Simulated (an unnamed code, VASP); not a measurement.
# Mo2N in two plane-wave programs, part 2 of 2

Wanted: the spread between two codes on one cell, functional and k mesh. The cell is taken from a series of runs on this material, whose earlier steps may have relaxed, scaled, displaced or heated it; both programs get it as it stands.

VASP 6.6.1 and the unnamed code.

So far: The starting structure; VASP: zone-centre phonons, PBE.

**3. The unnamed code: zone-centre phonons, PBE**

Level of this step: the unnamed code beside VASP: Kohn-Sham DFT, plane waves, PBE (unnamed code).

The unnamed code runs on its PAW soft_1 files.

The same cell, functional, mesh and smearing now go to the unnamed code, which takes its cutoff from its data sets.

Input file input.yaml:

```yaml
crystal:
  lattice:
    - [2.9412027144, 0.0, 0.0]
    - [-1.4706013572, 2.5471562683, 0.0]
    - [0.0, 0.0, 28.6]
  atoms:
    - { symbol: "N", position: [0.0, 0.0, 0.3496503497] }
    - { symbol: Mo, position: [0.3333333333, 0.6666666667, 0.393889528] }
    - { symbol: Mo, position: [0.6666666667, 0.3333333333, 0.3054111713] }
  periodic: [true, true, false]
kpoints:
  mp_grid: { grid: [18, 18, 1] }
hamiltonian:
  xc: pbe
  pseudopotentials: { kind: paw, paw: { folder: soft_1 } }
scf:
  occupations: { method: methfessel_paxton, width: 0.2 }
output:
  eigenvalues: true
phonons:
  method: dfpt
```

Command:

```sh
dft run input.yaml --threads 4 --pin off --max-ram 16384MiB --backend cpu --events-out ev --progress --plain --runs-dir out
```

Numbers of over 12 decimals in the logs are rounded to 6 here.

Output:

```text
Warning: crystal.symmetry: narrowed to the stabiliser of the run's FFT grids — unitary ops 12 → 6. A phonons.method: dfpt run fills in the rows of the dynamical matrix that it does not solve by its symmetry operations, which is exact only for operations that map its FFT grids onto themselves: filled in by any other, the frequencies could depend on the order in which like atoms are typed, or, by more than the grids' own error, on where the crystal sits among the grids' points. Excluded: 6 operations. The run can therefore solve more perturbations, solve them on more k-points, or both, and cost more. [rest of the remark cut]
Engine: dft, aarch64-unknown-linux-gnu
Pseudopotentials: kind: paw
Pseudopotential: N, paw, valence charge 5, recommended cutoff 420 eV (normal), soft_1/N.paw
Pseudopotential: Mo, paw, valence charge 14, recommended cutoff 420 eV (normal), soft_1/Mo.paw
Functional definition: PBE
  parameter kappa = 0.804
  parameter beta = 0.066725
  exchange = pbe_x(kappa = kappa, mu = beta*pi^2/3)
  correlation = pbe_c(beta = beta)
Crystal: 3 atoms, lattice volume = 214.263 Å³
Basis set: ecut = 420 eV, 4127 PW (Γ), exchange–correlation on 40×40×384 points (8 copies of the dense FFT grid, shifted against one another)
Bands: 21, of which v1, the nominal top of the filled ones, is band 17 counted from 1 (16 counted from 0)
Symmetry: 12 space group operations
k-points: 91 of 324 (irreducible under 2 space group operations, time reversal used)
Non-local potential: N, projectors of the file, l = 0: 2, l = 1: 2, l = 2: 1
Non-local potential: Mo, projectors of the file, l = 0: 3, l = 1: 2, l = 2: 2, l = 3: 1
PAW form: soft (Blöchl's): semilocal exchange-correlation on the pseudo side does not see the compensation charge
PAW one-centre angular grid: N, 110 points (default); XC on 64 Gauss nodes
PAW one-centre angular grid: Mo, 590 points (default); XC on 64 Gauss nodes
Initial density: superposition of atomic densities (neutral atoms: chi_scale 0, normalization atom)
Initial wavefunctions: pseudopotential atomic-orbital guess
Functional: x = pbe(κ = 0.804, μ = 0.219515), c = pbe(β = 0.066725)
SCF iter   1: F=—  HF=-10297.580191 eV  |F-HF|=—  |Δ(HF+E_count)|=         —  Δρ=7.37e-2  dr2=1.66e1  ethr=3.10e-3  ⟨swp⟩=12.0  Hψ=33239  notcnv=0
automatic band count: the SCF goes on with 25 bands, as 21 were too few: the levels above may hold too much charge
preconditioner: auto → LDOS  [metal: Δε(μ)=0.021 eV  Ē_g=9.645 eV  σ=0.200 eV  W_gap=0.09  n_scr=18 (ndim 8)  ℏωp=10.5 eV  f_vac=0.742  D(μ)=1.33/eV (n_scr^D=8)  β→1.0]
SCF iter   2: F=—  HF=-10299.213237 eV  |F-HF|=—  |Δ(HF+E_count)|=    1.63e0  S|Δr|=    0.00e0  Δρ=9.91e-2  dr2=2.99e1  ethr=3.10e-3  ⟨swp⟩=6.0  Hψ=8348  notcnv=0  defer=161
SCF iter   3: F=—  HF=-10293.839401 eV  |F-HF|=—  |Δ(HF+E_count)|=    5.37e0  S|Δr|=    0.00e0  Δρ=1.80e-2  dr2=5.84e-1  ethr=3.10e-3  ⟨swp⟩=5.1  Hψ=7402  notcnv=0  defer=132
SCF iter   4: F=—  HF=-10293.774940 eV  |F-HF|=—  |Δ(HF+E_count)|=   6.45e-2  S|Δr|=    0.00e0  Δρ=4.89e-3  dr2=7.64e-2  ethr=1.77e-3  ⟨swp⟩=3.0  Hψ=5394  notcnv=0  defer=150
SCF iter   5: F=—  HF=-10293.756737 eV  |F-HF|=—  |Δ(HF+E_count)|=   1.82e-2  S|Δr|=    0.00e0  Δρ=1.76e-3  dr2=8.11e-3  ethr=2.31e-4  ⟨swp⟩=3.3  Hψ=4343  notcnv=0  defer=150
SCF iter   6: F=—  HF=-10293.755205 eV  |F-HF|=—  |Δ(HF+E_count)|=   1.53e-3  S|Δr|=    0.00e0  Δρ=5.31e-4  dr2=6.27e-4  ethr=2.46e-5  ⟨swp⟩=3.6  Hψ=4268  notcnv=0  defer=150
SCF iter   7: F=—  HF=-10293.755269 eV  |F-HF|=—  |Δ(HF+E_count)|=   6.42e-5  S|Δr|=    0.00e0  Δρ=1.76e-4  dr2=7.73e-5  ethr=1.90e-6  ⟨swp⟩=4.1  Hψ=4757  notcnv=0  defer=150
SCF iter   8: F=—  HF=-10293.755259 eV  |F-HF|=—  |Δ(HF+E_count)|=   9.96e-6  S|Δr|=    0.00e0  Δρ=6.45e-5  dr2=7.22e-6  ethr=2.34e-7  ⟨swp⟩=3.6  Hψ=4364  notcnv=0  defer=150
SCF iter   9: F=—  HF=-10293.755259 eV  |F-HF|=—  |Δ(HF+E_count)|=   7.32e-7  S|Δr|=    0.00e0  Δρ=1.75e-5  dr2=3.34e-7  ethr=2.19e-8  ⟨swp⟩=4.0  Hψ=5066  notcnv=0  defer=150
SCF iter  10: F=—  HF=-10293.755403 eV  |F-HF|=—  |Δ(HF+E_count)|=   1.45e-4  S|Δr|=    0.00e0  Δρ=4.93e-6  dr2=2.75e-8  ethr=1.01e-9  ⟨swp⟩=4.0  Hψ=5161  notcnv=0  defer=150
SCF iter  11: F=—  HF=-10293.755403 eV  |F-HF|=—  |Δ(HF+E_count)|=   1.22e-8  S|Δr|=    0.00e0  Δρ=6.77e-7  dr2=2.06e-9  ethr=8.33e-11  ⟨swp⟩=3.9  Hψ=4908  notcnv=0  defer=150
SCF iter  12: F=—  HF=-10293.755404 eV  |F-HF|=—  |Δ(HF+E_count)|=   5.82e-9  S|Δr|=    0.00e0  Δρ=1.18e-7  dr2=2.91e-11  ethr=6.26e-12  ⟨swp⟩=3.9  Hψ=4174  notcnv=0  defer=150
SCF iter  13: F=-10293.755404 eV  HF=-10293.755404 eV  |F-HF|=4.73e-11  |Δ(HF+E_count)|=   1.15e-9  S|Δr|=    0.00e0  Δρ=4.29e-8  dr2=4.33e-12  ethr=1.00e-12  ⟨swp⟩=25.0  Hψ=21295  notcnv=0
SCF 1 converged in 13 iterations: F = -10293.755404 eV  dr2 = 4.33e-12
  greatest PAW one-centre occupation: 0.999 electrons in one spin orbital (limit 2), on the Mo atom at site 2 (counted from 0), in its partial waves of l = 0
DFPT response loops at Γ: preconditioner auto → none (partly filled bands, converged f_vac=0.747); β = 0.50; Broyden in place of MSR1
SCF converged after 13 iterations
Stability not checked: this state was not tested for a lower state beside it, because cold or Methfessel-Paxton smearing, or corrected tetrahedra, fill the levels in a way that the test cannot read (fill_not_monotonic; see scf.lower_state_search)
Free energy (F): -10293.755404 eV
Harris-Foulkes:  -10293.755404 eV  (|F-HF|=4.73e-11)
Internal energy: -10293.754536 eV  (E = F + TS)
E sigma→0 (E₀):  -10293.755187 eV
Entropy (-TS):   -0.000868 eV (-0.289 meV/atom)
Fermi energy:    -4.914922 eV
Step filling:    the computed levels leave a gap of 0.0000 eV = 0.0 smearing widths at the electron count; against every level under it full and every level over it empty, smearing changes F+E_penalty+E_count by +0.067 meV and its σ→0 estimate by +0.284 meV
--- Per-component energies (eV) ---
  E_band       = -925.423817
  E_kinetic    = 966.943673
  E_local      = -76890.666084  (includes V_loc(G=0)·N_el)
  E_nonlocal   = 333.383654
  E_hartree    = 37756.508812
  E_xc         = -407.692851
  E_vxc        = -509.186889  (∫ρ·V_xc dr)
  E_paw        = -6551.424045  (= ΣΔE_a)
  E_vpaw       = -338.916491  (= ΣTr[D̂ρ^β])
  E_aug_tail   = 0.001027  (compensation charges beyond the density's cutoff)
  E_ewald      = 34499.191277
  E_smearing   = -0.000868  (= −TS)
  E_closure    = 0.000000  (closes the sum)
  Σ components = -10293.755404   (vs F -10293.755404, Δ=0.00e0)
--- Band table (eV; the first three rows and the last of 91) ---
  k-point 0: bands = [... 13 lower, -6.2493, -6.2493, -6.0648, -5.6960, -4.7280, -4.7280, -4.4465, -4.3564, ... 4 higher]
  k-point 1: bands = [... 13 lower, -6.4388, -6.1700, -5.9789, -5.8273, -4.9724, -4.8366, -4.4077, -4.2085, ... 4 higher]
  k-point 2: bands = [... 13 lower, -6.8275, -6.2010, -5.9394, -5.7719, -4.9453, -4.9348, -4.4451, -3.9790, ... 4 higher]
  k-point 90: bands = [... 13 lower, -6.8767, -6.4140, -5.7754, -4.5191, -3.8280, -3.2007, -2.9928, -1.9246, ... 4 higher]
  ° read free of the cell's end (the report's vacuum.weakly_bound_levels)
--- Phonons (Γ-DFPT): 6 representative perturbations + reference, on 91 of 324 k-points (Σ response iterations 33) ---
  ASR residual: 5.569e-5 → 0.000e0 eV/Å²; symmetrization residual: 1.056e-5 eV/Å²
  The last average, over the group as it would stand without the narrowing to the FFT grids, took up to 6.093e-7 eV/Å² of the zone centre's force constants
  ASR residual per site (eV/Å²): 2.46e-5 5.45e-5 5.57e-5
  Γ frequencies (cm⁻¹): 0.00 0.00 0.00 108.98 108.98 110.27 110.27 214.88 606.55
  non-analytic LO–TO correction: not included (Born effective charges unavailable; polar crystals: no LO–TO splitting at Γ)
```

Elapsed: 1.7 min, on 4 threads of Arm Neoverse V1, shared host; peak memory 1.4 GiB.

**4. Side by side**

Known differences besides the potentials themselves: the unnamed code cuts the interaction across the vacuum, VASP repeats the sheet with a dipole correction (LDIPOL); the cutoff is 420 eV in the unnamed code and 600 eV in VASP. Total energies have different zeros and are not compared.

Both answers:

| quantity | unnamed code | VASP | difference |
| --- | --- | --- | --- |
| frequency 1 of the sorted lists (cm⁻¹) | 0.0 | -550.6 | +550.6 |

That frequency is where the two lists differ most. Here are all the zone-centre modes by rising frequency (cm⁻¹; imaginary ones negative). Three are rigid translations and should lie at zero:

| program | modes |
| --- | --- |
| unnamed code | 0.0, 0.0, 0.0, 109.0, 109.0, 110.3, 110.3, 214.9, 606.5 |
| VASP | -550.6, -0.7, -0.7, 112.1, 112.1, 114.8, 114.8, 215.6, 657.3 |

Not compared: the zone-centre modes one by one (VASP has an acoustic mode far from zero). Where the cell holds vacuum, a pressure given here is an average over it and none of the material.

**5. What came out**

```
difference in frequency 1 of the sorted lists (zone-centre phonons, PBE) : 551 cm⁻¹
```

In words: The difference in frequency 1 of the sorted lists is 551 cm⁻¹ (zone-centre phonons, PBE). What causes the difference of the zone-centre phonons, PBE pair stays open here. Such differences can come from data sets, numerical settings and the points named under the comparisons, not from the functional's error against experiment.

**Correction: the dipole correction in a response run**

The run discussed here is shown in an earlier part, not in this one.

The input of VASP's phonon run of Mo2N at PBE combines linear response (IBRION = 8) with the dipole correction (LDIPOL). VASP doesn't warn of that, but in this version the combination can spoil the modes that move atoms along the normal. The modes show it: a free slab can be moved in any direction at no cost, so three of them must be zero, yet only two lie within 10 cm⁻¹ of zero.

The rerun leaves the dipole correction out. Changes to INCAR:

```diff
-LDIPOL = .TRUE.
-IDIPOL = 3
-DIPOL = 0.5 0.5 0.35
-LVHAR = .TRUE.
-KPAR = 2
+KPAR = 8
```

KPAR shares the k points among the ranks. The runs of the test:

| run | LDIPOL |
| --- | --- |
| first run | on |
| rerun | off |
| finite displacements | on |

The modes in cm⁻¹, with imaginary ones negative and each column sorted, so that a row need not be the same vibration throughout:

| no. | first run | rerun | finite displacements | unnamed code, unchanged |
| --- | --- | --- | --- | --- |
| 1 | -550.6 | -0.8 | -0.5 | 0.0 |
| 2 | -0.7 | -0.8 | -0.5 | 0.0 |
| 3 | -0.7 | -0.1 | -0.1 | 0.0 |
| 4 | 112.1 | 112.0 | 109.2 | 109.0 |
| 5 | 112.1 | 112.0 | 109.2 | 109.0 |
| 6 | 114.8 | 114.8 | 111.5 | 110.3 |
| 7 | 114.8 | 114.8 | 111.5 | 110.3 |
| 8 | 215.6 | 215.8 | 215.5 | 214.9 |
| 9 | 657.3 | 607.4 | 607.4 | 606.5 |

Finite displacements (IBRION = 6) are an independent check, and do work with the dipole correction. Row by row, the rerun and that check differ by at most 3.4 cm⁻¹. Differences are taken before rounding. The first run was on 2 MPI ranks of AMD EPYC 9R45 (Zen 5), shared host. The new runs used another build of VASP 6.6.1, on 8 MPI ranks of AMD EPYC (Zen 3) in a virtual machine, shared host.

Row by row, the first run and the rerun differ most at no. 1 (-550.6 against -0.8 cm⁻¹) and no. 9 (657.3 against 607.4 cm⁻¹). Row by row, the rerun and the unnamed code differ by at most 4.6 cm⁻¹. These values supersede the first ones. Other numbers and conclusions above still rest on the first settings, and may be off too.

[Lines on the potential files, build, host, timing and source positions are cut from VASP's logs without a mark.]

[Logs are printed without paths, hosts, clocks, repeated set-up lines and the standing remarks that a program may print on its own settings, such as how far it seeks lower states.]

[Hosts, paths, dates, database ids (printed as entryN), source tags and the programs' standing remarks are cut or masked in the printed files.]

[VASP runs that did not converge can be left out without a line of their own.]
